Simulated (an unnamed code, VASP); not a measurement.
## Ba3Sn: VASP beside the unnamed code

One calculation is typed for both programs; each brings its own data sets. How far apart do they land? The cell is invented: Sites of the Ca3Sn structure (space group 221) filled with other elements, volume scaled by an estimate. It may not be a known or stable phase. Valence electrons are named where the data sets of a main pair hold unlike numbers.

Method: plane waves, with VASP 6.6.1 beside it; PBE, in the unnamed code.

## 1. The starting structure

The structure is cubic, space group Pm-3m (No. 221). The conventional cell has a = 5.634 Å, b = 5.634 Å, c = 5.634 Å, α = 90.00°, β = 90.00°, γ = 90.00°. Nearest to Ba lie 8 Ba at 3.98 Å and 4 Sn at 3.98 Å. Nearest to Sn lie 12 Ba at 3.98 Å. Sites of the Ca3Sn structure (space group 221) filled with other elements, volume scaled by an estimate. Farther neighbours are not listed.

Structure file:

```xyz
4
Lattice="5.6341 0.0000 0.0000 0.0000 5.6341 0.0000 0.0000 0.0000 5.6341" Properties=species:S:1:pos:R:3 pbc="T T T"
Ba    0.0000    2.8170    2.8170
Ba    2.8170    0.0000    2.8170
Ba    2.8170    2.8170    0.0000
Sn    0.0000    0.0000    0.0000
```

## 2. VASP: relaxation of cell and atoms, PBE

The relaxed volume is the usual yardstick between codes: in a stiff, nearly cubic crystal its relative difference is about their pressure difference at one cell divided by the bulk modulus.

Lines of VASP's logs that name or quote its potential files are left out.

Input file INCAR:

```
SYSTEM = Ba3Sn
PREC = Accurate
ENCUT = 400
EDIFF = 1E-06
NELM = 100
ISMEAR = -1
SIGMA = 0.05
LREAL = .FALSE.
ALGO = Normal
GGA = PE
LORBIT = 11
LWAVE = .FALSE.
LCHARG = .FALSE.
KPAR = 2
IBRION = 2
NSW = 60
ISIF = 3
EDIFFG = -0.01
```

Input file POSCAR:

```
Ba3Sn
1.0
    5.6340810000      0.0000000000      0.0000000000
    0.0000000000      5.6340810000      0.0000000000
    0.0000000000      0.0000000000      5.6340810000
Ba Sn
3 1
Direct
    0.0000000000      0.5000000000      0.5000000000
    0.5000000000      0.0000000000      0.5000000000
    0.5000000000      0.5000000000      0.0000000000
    0.0000000000      0.0000000000      0.0000000000
```

Input file KPOINTS:

```
Automatic mesh
0
Gamma
4 4 4
0 0 0
```

PAW data sets: Ba_sv and Sn_d (PBE family, release 64).

The run is started by

```console
$ mpirun -np 2 vasp_std
```

Some long numbers in the logs are rounded to 6 decimals here.

The log of the run:

```text
[banner, memory and clock lines left out]
running    2 mpi-ranks, on    1 nodes
 distrk:  each k-point on    1 cores,    2 groups
 distr:  one band on    1 cores,    1 groups

 POSCAR found type information on POSCAR BaSn
 POSCAR found :  2 types and       4 ions
 LDA part: xc-table for (Slater+PW92), standard interpolation
 POSCAR, INCAR and KPOINTS ok, starting setup
 FFT: planning ... GRIDC
 FFT: planning ... GRID_SOFT
 FFT: planning ... GRID
 WAVECAR not read
 entering main loop
       N       E                     dE             d eps       ncg     rms          rms(c)
DAV:   1     0.378269172422E+03    0.37827E+03   -0.17007E+04   520   0.134E+03
DAV:   2     0.263449820259E+02   -0.35192E+03   -0.34677E+03   676   0.333E+02
DAV:   3    -0.832762027437E+01   -0.34673E+02   -0.34063E+02   662   0.115E+02
DAV:   4    -0.109602106151E+02   -0.26326E+01   -0.25861E+01   830   0.283E+01
DAV:   5    -0.110443404933E+02   -0.84130E-01   -0.83860E-01   736   0.412E+00    0.473E+00
DAV:   6    -0.109506183051E+02    0.93722E-01   -0.25681E-01   742   0.247E+00    0.275E+00
DAV:   7    -0.109300017362E+02    0.20617E-01   -0.12689E-01   618   0.257E+00    0.474E-01
DAV:   8    -0.109324189409E+02   -0.24172E-02   -0.80358E-03   786   0.445E-01    0.131E-01
DAV:   9    -0.109329661100E+02   -0.54717E-03   -0.10425E-03   646   0.229E-01    0.330E-02
DAV:  10    -0.109330561726E+02   -0.90063E-04   -0.14075E-04   734   0.613E-02    0.117E-02
DAV:  11    -0.109330600895E+02   -0.39170E-05   -0.46546E-05   690   0.238E-02    0.385E-03
DAV:  12    -0.109330598737E+02    0.21587E-06   -0.83552E-06   458   0.576E-03
|                                                                             |
|               ----> ADVICE to this user running VASP <----                  |
|                                                                             |
|     Your highest band is occupied at some k-points! Unless you are          |
|     performing a calculation for an insulator or semiconductor, without     |
|     unoccupied bands, you have included TOO FEW BANDS!! Please increase     |
|     the parameter NBANDS in file INCAR to ensure that the highest band      |
|     is unoccupied at all k-points. It is always recommended to include      |
|     a few unoccupied bands to accelerate the convergence of                 |
|     molecular-dynamics runs (even for insulators or semiconductors),        |
|     since the presence of unoccupied bands improves wavefunction            |
|     prediction and helps to suppress 'band-crossings'.                      |
|                                                                             |

   1 F= -.10933060E+02 E0= -.10927521E+02  d E =-.109331E+02
 curvature:   0.00 expect dE= 0.000E+00 dE for cont linesearch  0.000E+00
 trial: gam= 0.00000 g(F)=  0.000E+00 g(S)=  0.191E-02 ort = 0.000E+00 (trialstep = 0.100E+01)
 search vector abs. value=  0.191E-02
 bond charge predicted
       N       E                     dE             d eps       ncg     rms          rms(c)
DAV:   1    -0.109557967850E+02   -0.22737E-01   -0.59322E-01   542   0.669E+00    0.714E-01
DAV:   2    -0.109392419980E+02    0.16555E-01   -0.41129E-02   636   0.168E+00    0.348E-01
DAV:   3    -0.109340940298E+02    0.51480E-02   -0.20240E-02   702   0.106E+00    0.638E-02
DAV:   4    -0.109342233687E+02   -0.12934E-03   -0.11089E-03   634   0.149E-01    0.424E-02
DAV:   5    -0.109342666465E+02   -0.43278E-04   -0.87329E-05   742   0.341E-02    0.271E-02
DAV:   6    -0.109342930290E+02   -0.26382E-04   -0.22824E-05   674   0.324E-02    0.106E-02
DAV:   7    -0.109343015545E+02   -0.85255E-05   -0.56549E-06   590   0.125E-02    0.369E-03
DAV:   8    -0.109343036501E+02   -0.20956E-05   -0.11011E-06   350   0.598E-03    0.391E-04
DAV:   9    -0.109343034150E+02    0.23517E-06   -0.20212E-07   334   0.244E-03
|                                                                             |
|               ----> ADVICE to this user running VASP <----                  |
|                                                                             |
|     Your highest band is occupied at some k-points! Unless you are          |
|     performing a calculation for an insulator or semiconductor, without     |
|     unoccupied bands, you have included TOO FEW BANDS!! Please increase     |
|     the parameter NBANDS in file INCAR to ensure that the highest band      |
|     is unoccupied at all k-points. It is always recommended to include      |
|     a few unoccupied bands to accelerate the convergence of                 |
|     molecular-dynamics runs (even for insulators or semiconductors),        |
|     since the presence of unoccupied bands improves wavefunction            |
|     prediction and helps to suppress 'band-crossings'.                      |
|                                                                             |

   2 F= -.10934303E+02 E0= -.10928672E+02  d E =-.124354E-02
 trial-energy change:   -0.001244  1 .order   -0.001220   -0.001912   -0.000528
 step:   1.3368(harm=  1.3818)  dis= 0.00000  next Energy=   -10.934393 (dE=-0.133E-02)
 bond charge predicted
       N       E                     dE             d eps       ncg     rms          rms(c)
DAV:   1    -0.109368457852E+02   -0.25421E-02   -0.67571E-02   542   0.227E+00    0.241E-01
DAV:   2    -0.109349592331E+02    0.18866E-02   -0.46621E-03   630   0.565E-01    0.117E-01
DAV:   3    -0.109343699386E+02    0.58929E-03   -0.23065E-03   702   0.360E-01    0.217E-02
DAV:   4    -0.109343888822E+02   -0.18944E-04   -0.12662E-04   626   0.506E-02    0.143E-02
DAV:   5    -0.109343972904E+02   -0.84082E-05   -0.95444E-06   580   0.114E-02    0.915E-03
DAV:   6    -0.109344036039E+02   -0.63135E-05   -0.26305E-06   452   0.111E-02    0.347E-03
DAV:   7    -0.109344060292E+02   -0.24253E-05   -0.56016E-07   288   0.538E-03    0.107E-03
DAV:   8    -0.109344067205E+02   -0.69136E-06   -0.24445E-07   284   0.342E-03
|                                                                             |
|               ----> ADVICE to this user running VASP <----                  |
|                                                                             |
|     Your highest band is occupied at some k-points! Unless you are          |
|     performing a calculation for an insulator or semiconductor, without     |
|     unoccupied bands, you have included TOO FEW BANDS!! Please increase     |
|     the parameter NBANDS in file INCAR to ensure that the highest band      |
|     is unoccupied at all k-points. It is always recommended to include      |
|     a few unoccupied bands to accelerate the convergence of                 |
|     molecular-dynamics runs (even for insulators or semiconductors),        |
|     since the presence of unoccupied bands improves wavefunction            |
|     prediction and helps to suppress 'band-crossings'.                      |
|                                                                             |

   3 F= -.10934407E+02 E0= -.10928738E+02  d E =-.134685E-02
 curvature:  -0.68 expect dE=-0.202E-05 dE for cont linesearch -0.202E-05
 trial: gam=-0.03780 g(F)=  0.399E-66 g(S)=  0.296E-05 ort = 0.752E-04 (trialstep = 0.107E+01)
 search vector abs. value=  0.468E-08
 reached required accuracy - stopping structural energy minimisation
```

From OUTCAR (step 2):

```text
ion  position               nearest neighbor table
   1  0.000  0.500  0.500-   2 3.98   3 3.98   4 3.98   3 3.98   4 3.98   2 3.98   4 3.98   4 3.98
                             2 3.98   3 3.98   3 3.98   2 3.98
   2  0.500  0.000  0.500-   1 3.98   3 3.98   4 3.98   3 3.98   4 3.98   1 3.98   3 3.98   3 3.98
                             1 3.98   4 3.98   4 3.98   1 3.98
   3  0.500  0.500  0.000-   1 3.98   2 3.98   4 3.98   1 3.98   2 3.98   2 3.98   4 3.98   2 3.98
                             1 3.98   4 3.98   1 3.98   4 3.98
   4  0.000  0.000  0.000-   1 3.98   2 3.98   3 3.98   1 3.98   2 3.98   1 3.98   3 3.98   1 3.98
                             2 3.98   3 3.98   2 3.98   3 3.98

  LATTYP: Found a simple cubic cell.
 ALAT       =     5.6340810000

 Subroutine GETGRP returns: Found 48 space group operations
 (whereof 48 operations were pure point group operations)

The static configuration has the point symmetry O_h .

 Found     10 irreducible k-points:

   k-points           NKPTS =     10   k-points in BZ     NKDIM =     10   number of bands    NBANDS=     26

   dimension x,y,z NGX =    40 NGY =   40 NGZ =   40
   dimension x,y,z NGXF=    80 NGYF=   80 NGZF=   80

   ENCUT  =  400.0 eV  29.40 Ry    5.42 a.u.   9.19  9.19  9.19*2*pi/ulx,y,z

   NELECT =      44.0000    total number of electrons

 k-points in reciprocal lattice and weights: Automatic mesh
   0.00000000  0.00000000  0.00000000       0.016
   0.25000000  0.00000000  0.00000000       0.094
   0.50000000  0.00000000  0.00000000       0.047
   0.25000000  0.25000000  0.00000000       0.188
   0.50000000  0.25000000  0.00000000       0.188
   0.50000000  0.50000000  0.00000000       0.047
   0.25000000  0.25000000  0.25000000       0.125
   0.50000000  0.25000000  0.25000000       0.188
   0.50000000  0.50000000  0.25000000       0.094
   0.50000000  0.50000000  0.50000000       0.016

 average (electrostatic) potential at core
       1 -37.5716       2 -37.5716       3 -37.5716       4-102.9591

 E-fermi :   3.2584

 k-point     1 :       0.0000    0.0000    0.0000
  band No.  band energies     occupation
    ...
     20       2.9737      1.99328
     21       2.9737      1.99328
     22       3.2274      1.30063
     23       3.2274      1.30063
     24       3.2274      1.30063
     25       3.4498      0.04260
     26       3.4498      0.04260

 k-point     2 :       0.2500    0.0000    0.0000
  band No.  band energies     occupation
    ...
     18      -3.1694      2.00000
     19       1.4884      2.00000
     20       2.0741      2.00000
     21       2.7365      1.99994
     22       2.7365      1.99994
     23       3.3957      0.12056
     24       3.4644      0.03196
     25       3.9595      0.00000
     26       4.1680      0.00000

 k-point     3 :       0.5000    0.0000    0.0000
  band No.  band energies     occupation
    ...
     18      -2.9455      2.00000
     19       0.9784      2.00000
     20       2.4961      2.00000
     21       2.4961      2.00000
     22       2.5475      2.00000
     23       3.6291      0.00120
     24       4.2674      0.00000
     25       5.0474      0.00000
     26       5.0866      0.00000

  Total       -0.0090457     -0.0090457     -0.0090457      0.0000000      0.0000000     -0.0000000
  in kB       -0.0819446     -0.0819446     -0.0819446      0.0000000      0.0000000     -0.0000000
  external PRESSURE =      -0.0819446 kB  Pullay stress =       0.0000000 kB

  energy-cutoff  :      400.00
  volume of cell :      176.86
      direct lattice vectors                 reciprocal lattice vectors
     5.613196801  0.000000000  0.000000000     0.178151602 -0.000000000  0.000000000
     0.000000000  5.613196801  0.000000000    -0.000000000  0.178151602 -0.000000000
    -0.000000000  0.000000000  5.613196801    -0.000000000 -0.000000000  0.178151602

 POSITION                                       TOTAL-FORCE (eV/Angst)
 -----------------------------------------------------------------------------------
     -0.00000      2.80660      2.80660        -0.000000      0.000000      0.000000
      2.80660      0.00000      2.80660        -0.000000      0.000000      0.000000
      2.80660      2.80660      0.00000         0.000000     -0.000000      0.000000
      0.00000      0.00000      0.00000         0.000000     -0.000000      0.000000
 -----------------------------------------------------------------------------------
    total drift:                                0.000000     -0.000000     -0.000000

  FREE ENERGIE OF THE ION-ELECTRON SYSTEM (eV)
  ---------------------------------------------------
  free  energy   TOTEN  =       -10.9344067205 eV

  energy  without entropy=      -10.9230684414  energy(sigma->0) =      -10.92873758

 reached required accuracy - stopping structural energy minimisation

 total charge
# of ion       s       p       d       tot
------------------------------------------
    1        2.047   5.551   0.366   7.964
    2        2.047   5.551   0.366   7.964
    3        2.047   5.551   0.366   7.964
    4        1.156   1.113   9.916  12.185
--------------------------------------------------
tot          7.296  17.765  11.014  36.076

[... 3 further parts left out ...]
```

CONTCAR:

```
Ba3Sn
   1.00000000000000
     5.6131968006130162    0.0000000000000000    0.0000000000000000
     0.0000000000000000    5.6131968006130162    0.0000000000000000
    -0.0000000000000000    0.0000000000000000    5.6131968006130162
  Ba              Sn
     3     1
Direct
     0.0000000000000000    0.5000000000000000    0.5000000000000000
     0.5000000000000000    0.0000000000000000    0.5000000000000000
     0.5000000000000000    0.5000000000000000    0.0000000000000000
     0.0000000000000000    0.0000000000000000    0.0000000000000000
```

The k-mesh is coarse for a metal. Harder data sets than Ba_sv exist (the GW ones), and pressures, volumes and forces can shift noticeably with them. The run keeps the 48 symmetry operations of its start, so it cannot find a distortion of lower symmetry.

## A check: too few bands

The log of VASP's cell relaxation in step 2 has this warning:

```text
 -----------------------------------------------------------------------------
|                                                                             |
|               ----> ADVICE to this user running VASP <----                  |
|                                                                             |
|     Your highest band is occupied at some k-points! Unless you are          |
|     performing a calculation for an insulator or semiconductor, without     |
|     unoccupied bands, you have included TOO FEW BANDS!! Please increase     |
|     the parameter NBANDS in file INCAR to ensure that the highest band      |
|     is unoccupied at all k-points. It is always recommended to include      |
|     a few unoccupied bands to accelerate the convergence of                 |
|     molecular-dynamics runs (even for insulators or semiconductors),        |
|     since the presence of unoccupied bands improves wavefunction            |
|     prediction and helps to suppress 'band-crossings'.                      |
|                                                                             |
 -----------------------------------------------------------------------------
```

With 26 bands, the top one holds electrons at some k points. With no empty band above it, the run can't tell whether further states should hold some too. If they should, the Fermi level and all that follows from it are off.

The rerun has more bands. Changes to INCAR:

```diff
+NBANDS = 48
```

Started by `mpirun -np 2 vasp_std`, it ends with:

```text
DAV:   5    -0.109344326845E+02   -0.11029E-04   -0.76599E-06  1288   0.866E-03    0.853E-03
DAV:   6    -0.109344391930E+02   -0.65085E-05   -0.20322E-06  1088   0.662E-03    0.195E-03
DAV:   7    -0.109344400460E+02   -0.85296E-06   -0.15656E-07   616   0.145E-03
   3 F= -.10934440E+02 E0= -.10928692E+02  d E =-.133539E-02
 curvature:  -0.69 expect dE=-0.120E-07 dE for cont linesearch -0.120E-07
 trial: gam= 0.00000 g(F)=  0.525E-60 g(S)=  0.174E-07 ort =-0.575E-05 (trialstep = 0.107E+01)
 search vector abs. value=  0.175E-07
 reached required accuracy - stopping structural energy minimisation
```

The runs side by side:

| run | bands | energy (eV) | Fermi energy (eV) | volume (Å³/atom) |
| --- | --- | --- | --- | --- |
| first run | 26 | -10.9287 | 3.258 | 44.215 |
| the same again | 26 | -10.9287 | 3.258 | 44.215 |
| test | 40 | -10.9287 | 3.258 | 44.210 |
| rerun | 48 | -10.9287 | 3.258 | 44.210 |

The last two rows agree within 0.0001 eV and 0.001 Å³/atom, so these results are converged in this setting to about that. The warning on the bands is gone from the rerun's log. The first run was on 2 MPI ranks of AMD EPYC 7R43 (Zen 3), shared host. The new runs used another build of VASP 6.6.1, on 2 MPI ranks of AMD EPYC (Zen 4) in a virtual machine, shared host.

The tabulated results hardly change.

[end of part 1 of 2]

[Lines on the potential files, build, host, timing and source positions are cut from VASP's logs without a mark.]

[Logs are printed without paths, hosts, clocks, repeated set-up lines and the standing remarks that a program may print on its own settings, such as how far it seeks lower states.]

[Hosts, paths, dates, database ids (printed as entryN), source tags and the programs' standing remarks are cut or masked in the printed files.]

[VASP runs that did not converge can be left out without a line of their own.]
